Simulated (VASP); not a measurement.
Set up this calculation in VASP 6.6.1, as the native input.

```yaml
Task: G0W0 quasiparticle levels
Functional: PBE
Potentials_or_basis: VASP PAW PBE potentials, release 64 (Sn_d_GW, O_GW)
Cutoff: 500 eV
k_mesh: 4 × 4 × 4
Occupations: gaussian, width 0.01 eV
Spin: no spin polarisation
Dipole_correction: no
GW_scheme: G0W0
GW_iterations: 1
Cutoff_of_the_response_function: 60
Frequency_points: 48
Empty_bands: 30
Further_INCAR_settings: ALGO = EVGW0; EDIFF = 1e-08; NBANDS = 43
```

The system is SnO2.

```xyz
3
Lattice="0.0000 2.5335 2.5335 2.5335 0.0000 2.5335 2.5335 2.5335 0.0000" Properties=species:S:1:pos:R:3 pbc="T T T"
Sn    0.0000    0.0000    0.0000
O     1.2667    1.2667    1.2667
O     3.8002    3.8002    3.8002
```

One way to write it, as run:

POSCAR

```
SnO2
1.0
    0.0000000000      2.5334669704      2.5334669704
    2.5334669704      0.0000000000      2.5334669704
    2.5334669704      2.5334669704      0.0000000000
Sn O
1 2
Direct
    0.0000000000      0.0000000000      0.0000000000
    0.2500000000      0.2500000000      0.2500000000
    0.7500000000      0.7500000000      0.7500000000
```

INCAR.step1

```
SYSTEM = SnO2
PREC     = Accurate       ! precision mode
ENCUT    = 500            ! plane-wave cutoff, eV
EDIFF    = 1E-8           ! SCF threshold, eV
ISMEAR   = 0              ! smearing method
SIGMA    = 0.01           ! smearing width, eV
LREAL    = .FALSE.        ! projectors in reciprocal space
LASPH    = .TRUE.         ! aspherical terms in the spheres
NELM     = 80             ! most SCF steps
ALGO     = Normal         ! electronic algorithm
LWAVE    = .TRUE.         ! write WAVECAR
LCHARG   = .FALSE.        ! write CHGCAR
GGA      = PE             ! functional
```

INCAR.step2

```
SYSTEM = SnO2
PREC     = Accurate       ! precision mode
ENCUT    = 500            ! plane-wave cutoff, eV
EDIFF    = 1E-8           ! SCF threshold, eV
ISMEAR   = 0              ! smearing method
SIGMA    = 0.01           ! smearing width, eV
LREAL    = .FALSE.        ! projectors in reciprocal space
LASPH    = .TRUE.         ! aspherical terms in the spheres
NELM     = 1              ! most SCF steps
ALGO     = Exact          ! electronic algorithm
LWAVE    = .TRUE.         ! write WAVECAR
LCHARG   = .FALSE.        ! write CHGCAR
GGA      = PE             ! functional
NBANDS   = 43             ! bands
LOPTICS  = .TRUE.         ! frequency-dependent dielectric function
ISTART   = 1
```

INCAR.step3

```
SYSTEM = SnO2
PREC     = Accurate       ! precision mode
ENCUT    = 500            ! plane-wave cutoff, eV
EDIFF    = 1E-8           ! SCF threshold, eV
ISMEAR   = 0              ! smearing method
SIGMA    = 0.01           ! smearing width, eV
LREAL    = .FALSE.        ! projectors in reciprocal space
LASPH    = .TRUE.         ! aspherical terms in the spheres
ALGO     = EVGW0          ! electronic algorithm
LWAVE    = .FALSE.        ! write WAVECAR
LCHARG   = .FALSE.        ! write CHGCAR
GGA      = PE             ! functional
NELMGW   = 1            
NBANDS   = 43             ! bands
ENCUTGW  = 60             ! cutoff of the response function
NOMEGA   = 48             ! frequency points
PRECFOCK = Fast         
ISTART   = 1            
NBANDSGW = 21
```

KPOINTS

```
regular mesh
0
G
  4 4 4
  0 0 0
```

Potentials or basis: VASP PAW PBE potentials, release 64 (Sn_d_GW, O_GW).

Command:

```bash
$ cat potpaw_PBE.64/Sn_d_GW/POTCAR potpaw_PBE.64/O_GW/POTCAR > POTCAR
$ cp INCAR.step1 INCAR
$ mpirun -np 1 vasp_std > vasp.out
$ cp INCAR.step2 INCAR
$ mpirun -np 1 vasp_std > vasp.out
$ cp INCAR.step3 INCAR
$ mpirun -np 1 vasp_std > vasp.out
```

It gave:

```
Band gap on the k mesh, mean-field level : 0.27 eV, indirect (least direct gap 1.67 eV)
Quasiparticle gap                        : 1.18 eV
Least direct quasiparticle gap           : 2.73 eV
```

Caveat: the k points lie up to 0.54 Å⁻¹ apart; screening cutoff and mesh are small and nothing is extrapolated, so the quasiparticle values aren't converged; spin-orbit coupling is left out, which moves the levels of the heavy elements.

Wall time 120 s on 1 thread of Intel(R) Xeon(R) Platinum 8488C (Sapphire Rapids), with other jobs on the host, peak memory 0.28 GiB.

A second look at the settings:

The output of the VASP run above holds a warning:

```
Automatic setting of frequency mesh for GW failed. Frequency mesh
properly not suitable for determining QP energies. Consider
increasing number of kpoints.
```

The frequency grid, with NOMEGA = 48 and OMEGAMAX left to VASP, is too coarse for a Kohn–Sham gap of 0.27 eV. The warning speaks of k-points, but it appears when OMEGAMAX/NOMEGA is more than about half the Kohn–Sham gap, and a denser frequency grid ends it on the same k mesh.

So the calculation was run again with these lines in the INCAR, and nothing else changed:

```
NOMEGA = 240
OMEGAMAX = 30
```

The warning no longer appears. A third run, with NOMEGA = 368, tests whether that is enough.

|  | first run | second run | third run |
| --- | --- | --- | --- |
| quasiparticle gap (eV) | 1.18 | 0.93 | 0.97 |
| least direct quasiparticle gap (eV) | 2.73 | 2.47 | 2.49 |

The coarse grid made the gap 0.25 eV wider than the second run's. Refining further moves it by only 0.04 eV, so about 0.97 eV is the value to keep from these settings. The k mesh, the bands and the response cutoff are unchanged, so this says nothing about their convergence.

All runs used VASP 6.6.1, the later ones in a build with local bug fixes that don't change this comparison. The second took 85 s on one core of an Intel Xeon 6975P-C, on a shared host.
